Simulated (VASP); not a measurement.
# A VASP study of AgCl (r2SCAN + rVV10): structure first, properties next, part 2 of 2

What structure does AgCl take at this level, and what are its properties? Left out of this account: 1 further run (core levels: core levels are not valid at this level). The start is a computed cell from the Materials Project.

VASP 6.6.1; r2SCAN with rVV10; plane waves and PAW (Ag, Cl).

So far, gap on the k-mesh (eV): step 2 (relaxing cell and atoms (r2SCAN + rVV10)) 1.36; step 4 (density, ELF and potential (r2SCAN + rVV10)) 1.36. The relaxed cell has a = 5.496 Å (conventional setting).

**6. Density of states (r2SCAN + rVV10) (continued)**

The density of states has structure finer than the step of the table below, so its rows give means over 0.5 eV, whole bins alone (the curve runs from -12.0 to 9.24 eV). Peaks (eV: height): total -4.36: 8.99, -2.21: 12.6, -1.92: 14.5, 8.58: 5.08; Ag d -4.36: 2.85, -2.21: 11.7, -1.92: 11.9; Cl p -4.92: 1.41, -4.36: 3.45, -1.92: 1.24, 8.58: 0.638; Ag s -5.02: 0.200, -1.92: 0.164, 4.74: 0.385, 6.24: 0.132; Ag p -4.36: 0.121, 8.58: 0.704.

States under -12.0 eV and over 9.2 eV are left out. The density of states by energy, zero at the valence-band top; means over each step; values in states/eV/cell:

```
energy (eV)    total     Ag d     Cl p     Ag s     Ag p
       -6.0        0        0        0        0        0
       -5.5    0.432   0.0477    0.168   0.0406  0.00211
       -5.0     2.50    0.340     1.02    0.154   0.0365
       -4.5     3.92     1.10     1.54   0.0415   0.0634
       -4.0     3.58     1.05     1.43   0.0177   0.0599
       -3.5     1.44    0.399    0.606  0.00444   0.0261
       -3.0    0.238    0.117   0.0687   5.5e-4  0.00192
       -2.5     4.04     3.59   0.0898  0.00406  0.00304
       -2.0     8.79     7.59    0.508   0.0509   0.0173
       -1.5     2.60     1.83    0.411   0.0315   0.0210
       -1.0     2.09     1.30    0.482   0.0247   0.0208
       -0.5     1.84     1.06    0.541  0.00712   0.0142
        0.0    0.621    0.348    0.206   3.3e-4  0.00206
        0.5        0        0        0        0        0
        1.0        0        0        0        0        0
        1.5  0.00940        0   4.7e-4  0.00334   3.7e-5
        2.0   0.0415   1.6e-4  0.00377   0.0137   5.1e-4
        2.5   0.0726   6.2e-4  0.00961   0.0221  0.00144
        3.0    0.182  0.00186   0.0197   0.0690  0.00350
        3.5    0.414  0.00496   0.0460    0.165  0.00984
        4.0    0.731   0.0131    0.100    0.274   0.0219
        4.5    0.997   0.0165    0.139    0.333   0.0498
        5.0     1.07   0.0167    0.145    0.316   0.0726
        5.5    0.496  0.00779   0.0709    0.147   0.0356
        6.0    0.167  0.00247   0.0220   0.0321   0.0187
        6.5    0.831   0.0131   0.0955    0.126    0.109
        7.0    0.913   0.0189    0.102    0.106    0.130
        7.5    0.851   0.0283   0.0847   0.0513    0.132
        8.0     1.04   0.0768   0.0943   0.0257    0.119
        8.5     3.33    0.178    0.395   0.0334    0.448
```

The gap on this mesh is 1.36 eV. In the top eV of the valence band the largest shares in the PAW spheres are Ag d 58 % and Cl p 29 %. The rest lies in smaller channels or between the spheres.

**7. Dielectric tensor and Born charges (r2SCAN + rVV10)**

The response to a static field gives the electronic dielectric tensor and the Born charges. It needs tightly converged orbitals, hence the small EDIFF.

INCAR reads:

```
SYSTEM = AgCl
PREC = Accurate
ENCUT = 400
EDIFF = 1E-07
NELM = 100
ISMEAR = 0
SIGMA = 0.01
LREAL = .FALSE.
ALGO = Normal
METAGGA = R2SCAN
LUSE_VDW = .TRUE.
IVDW_NL = 2
BPARAM = 11.95
CPARAM = 0.0093
LASPH = .TRUE.
NBANDS = 15
LORBIT = 11
LWAVE = .FALSE.
LCHARG = .FALSE.
LCALCEPS = .TRUE.
LPEAD = .TRUE.
```

POSCAR reads:

```
AgCl
1.0
    0.0000000000      2.7481520757      2.7481520757
    2.7481520757      0.0000000000      2.7481520757
    2.7481520757      2.7481520757      0.0000000000
Ag Cl
1 1
Direct
    0.0000000000      0.0000000000      0.0000000000
    0.5000000000      0.5000000000      0.5000000000
```

KPOINTS reads:

```
Automatic mesh
0
Gamma
7 7 7
0 0 0
```

The projector-augmented-wave data sets are Ag and Cl (PBE family, release 64).

On the command line:

```bash
$ mpirun -np 2 vasp_std
```

It took 9 min on 2 MPI ranks of Intel Xeon 6975P-C (Granite Rapids), shared host; peak memory 0.6 GiB; 18 min of CPU time.

Energies printed during the response cycles are not total energies of the cell. The log warns that the applied field is near the limit of Zener tunnelling for this mesh, so the response is less certain.

Numbers from this step:

```yaml
bands: 16
irreducible_k_points: 20
```

Electronic dielectric tensor with local fields:

```
4.65 0.00 0.00
0.00 4.65 0.00
0.00 0.00 4.65
```

Born effective charge (e), principal values of the symmetric part by kind of site:

```
atom  atoms with these values    low  middle   high   mean
 Ag1                        1   1.51    1.51   1.51   1.51
 Cl2                        1  -1.51   -1.51  -1.51  -1.51
```

In full for Ag1:

```
1.51 0.00 0.00
0.00 1.51 0.00
0.00 0.00 1.51
```

The Born charges sum to zero; the printed set may have that rule imposed, so this is no test. The mean Born charge of Cl, -1.51 e, exceeds its nominal -1, the mark of charge that flows along bonds as atoms move.

**8. Field gradients at the nuclei (r2SCAN + rVV10)**

Field gradients probe how far the charge around each nucleus departs from cubic symmetry; LASPH keeps the non-spherical terms inside the spheres.

INCAR: that of step 7 with these lines changed.

```diff
@@ -6,3 +6,3 @@
 ISMEAR = 0
-SIGMA = 0.01
+SIGMA = 0.05
 LREAL = .FALSE.
@@ -19,3 +19,3 @@
 LCHARG = .FALSE.
-LCALCEPS = .TRUE.
-LPEAD = .TRUE.
+KPAR = 2
+LEFG = .TRUE.
```

POSCAR is that of step 7.

KPOINTS reads:

```
Automatic mesh
0
Gamma
8 8 8
0 0 0
```

On the command line:

```bash
$ mpirun -np 2 vasp_std
```

The job ended after 46 s (2 MPI ranks; peak memory 0.51 GiB; 90 s of CPU time).

Numbers from this step:

* SCF cycles: 16
* bands: 15
* irreducible k-points: 29
* Fermi energy: 4.181 eV
* pressure: -0.06101 GPa
* least direct gap at k: 0.125, 0, 0
* gap on the k-mesh: 1.364 eV
* least direct gap on the k-mesh: 3.747 eV

Electric field gradients, by row:

```
atom  Vxx (V/Å²)  Vyy (V/Å²)  Vzz (V/Å²)  asymmetry
 Ag1           0           0           0          -
 Cl2      -0.001      -0.001       0.001          -
```

All gradients vanish within the noise.

The run ends at a pressure of -0.06 GPa.

**9. Self-consistent run (r2SCAN + rVV10), changed input**

A single point gives energy, forces and stress at these settings. Some settings are moved from the usual, to see what they do.

INCAR: that of step 8 with these lines changed.

```diff
@@ -3,3 +3,3 @@
 ENCUT = 400
-EDIFF = 1E-07
+EDIFF = 1E-05
 NELM = 100
@@ -20,2 +20,2 @@
 KPAR = 2
-LEFG = .TRUE.
+ISIF = 2
```

POSCAR is that of step 8.

KPOINTS is that of step 8.

On the command line:

```bash
$ mpirun -np 2 vasp_std
```

Elapsed: 34 s, on 2 MPI ranks; peak memory 0.49 GiB; 65 s of CPU time.

This step gave:

| Property | Result |
| --- | --- |
| SCF cycles | 12 |
| Fermi energy | 4.180 eV |
| pressure | 0.1749 GPa |
| gap on the k-mesh | 1.365 eV |
| least direct gap on the k-mesh | 3.749 eV |

Against the sound run “Density, ELF and potential (r2SCAN + rVV10)”, the energy at zero smearing moves by -0.0 meV an atom, the pressure by +0.26 GPa and the gap by +0.00 eV.

**10. Results**

```
relaxed volume                                             : 20.75 Å³/atom
relaxed conventional cell a, b, c                          : 5.496, 5.496, 5.496 Å
space group after relaxing, within 0.02 Å                  : Fm-3m (No. 225)
band gap                                                   : 1.36 eV, indirect (least direct gap of that run 3.57 eV)
gap among the points of the DOS mesh alone, an upper bound : 1.36 eV
electronic dielectric constant, mean                       : 4.65
largest field gradient Vzz                                 : zero within the noise on all sites
```

**Reading.** With r2SCAN + rVV10, AgCl relaxes to 20.75 Å³/atom in space group Fm-3m (held by the symmetry of the run) and has an indirect gap of 1.36 eV. Bands along the symmetry lines (r2SCAN + rVV10): The path shows an indirect gap of 1.36 eV (valence top at L, conduction bottom at Γ). The least direct gap is 3.57 eV. Dielectric tensor and Born charges (r2SCAN + rVV10): The electronic dielectric tensor with local fields is isotropic, 4.65. Dielectric tensor and Born charges (r2SCAN + rVV10): Mean Born effective charge: Ag1 1.51, Cl2 -1.51 e. Semilocal functionals usually underestimate gaps. Spin-orbit coupling is left out; it would split some degenerate bands. No search among competing phases was made, and a listed structure need not be the one stable at ambient conditions. All values are for a static lattice at zero temperature.

**Going back: the field's strength, and how tightly its response was converged**

The log of the dielectric run of AgCl at r2SCAN with rVV10 has this warning:

```text
 -----------------------------------------------------------------------------
|                                                                             |
|           W    W    AA    RRRRR   N    N  II  N    N   GGGG   !!!           |
|           W    W   A  A   R    R  NN   N  II  NN   N  G    G  !!!           |
|           W    W  A    A  R    R  N N  N  II  N N  N  G       !!!           |
|           W WW W  AAAAAA  RRRRR   N  N N  II  N  N N  G  GGG   !            |
|           WW  WW  A    A  R   R   N   NN  II  N   NN  G    G                |
|           W    W  A    A  R    R  N    N  II  N    N   GGGG   !!!           |
|                                                                             |
|     One or more components of EFIELD_PEAD are too large for comfort. In     |
|     all probability, you are too near to the onset of Zener tunneling.      |
|                                                                             |
|          e |E dot A_1| =  0.00000 > 1/10, E_g/N_1 =  0.02063                |
|          e |E dot A_2| =  0.02748 > 1/10, E_g/N_2 =  0.02063                |
|          e |E dot A_3| =  0.02748 > 1/10, E_g/N_3 =  0.02063                |
|                                                                             |
|     Possible SOLUTIONS:                                                     |
|      ) Choose a smaller electric field.                                     |
|      ) Use a less dense grid of k-points.                                   |
|                                                                             |
 -----------------------------------------------------------------------------
```

A finite field only has a stable state while its potential drop over the cells that the k mesh samples stays well below the gap. This field is past VASP's margin for that.

The rerun applies a weaker field. A weak field changes the energy so little that EDIFF has to be far tighter too. Changes to INCAR:

```diff
-EDIFF = 1E-07
+EDIFF = 1E-11
-NELM = 100
+NELM = 500
+EFIELD_PEAD = 0.002 0.002 0.002
```

Before and after:

| run | field (eV/Å) | ε∞ xx | Born charge xx of the first Ag (e) | Born charge xx of the first Cl (e) | wall time |
| --- | --- | --- | --- | --- | --- |
| first run | 0.01 | 4.652 | 1.514 | -1.514 | 9 min |
| tighter thresholds | 0.01 | 4.628 | 1.391 | -1.391 | 59 min |
| test | 0.004 | 4.628 | 1.391 | -1.391 | 47 min |
| rerun | 0.002 | 4.627 | 1.391 | -1.391 | 43 min |

The last step of the series changes these results by at most 0.001 in ε∞ and 0.001 e, which is about how well the rerun is converged in this setting. The warning on the field is gone from the rerun's log. The first run was on 2 MPI ranks of Intel Xeon 6975P-C (Granite Rapids), shared host. The new runs used another build of VASP 6.6.1, on 4 MPI ranks of AMD EPYC (Zen 4) in a virtual machine, shared host.

The Born charge xx of the first Ag goes from 1.514 to 1.391 e (-8.1 %) and the Born charge xx of the first Cl goes from -1.514 to -1.391 e (-8.1 %). The second row already has most of that change, so it comes mainly from how the first run was converged. These values supersede the first ones. Other numbers and conclusions above still rest on the first settings, and may be off too.

[Lines on the potential files, build, host, timing and source positions are cut from VASP's logs without a mark.]

[Logs are printed without paths, hosts, clocks, repeated set-up lines and the standing remarks that a program may print on its own settings, such as how far it seeks lower states.]

[Hosts, paths, dates, database ids (printed as entryN), source tags and the programs' standing remarks are cut or masked in the printed files.]
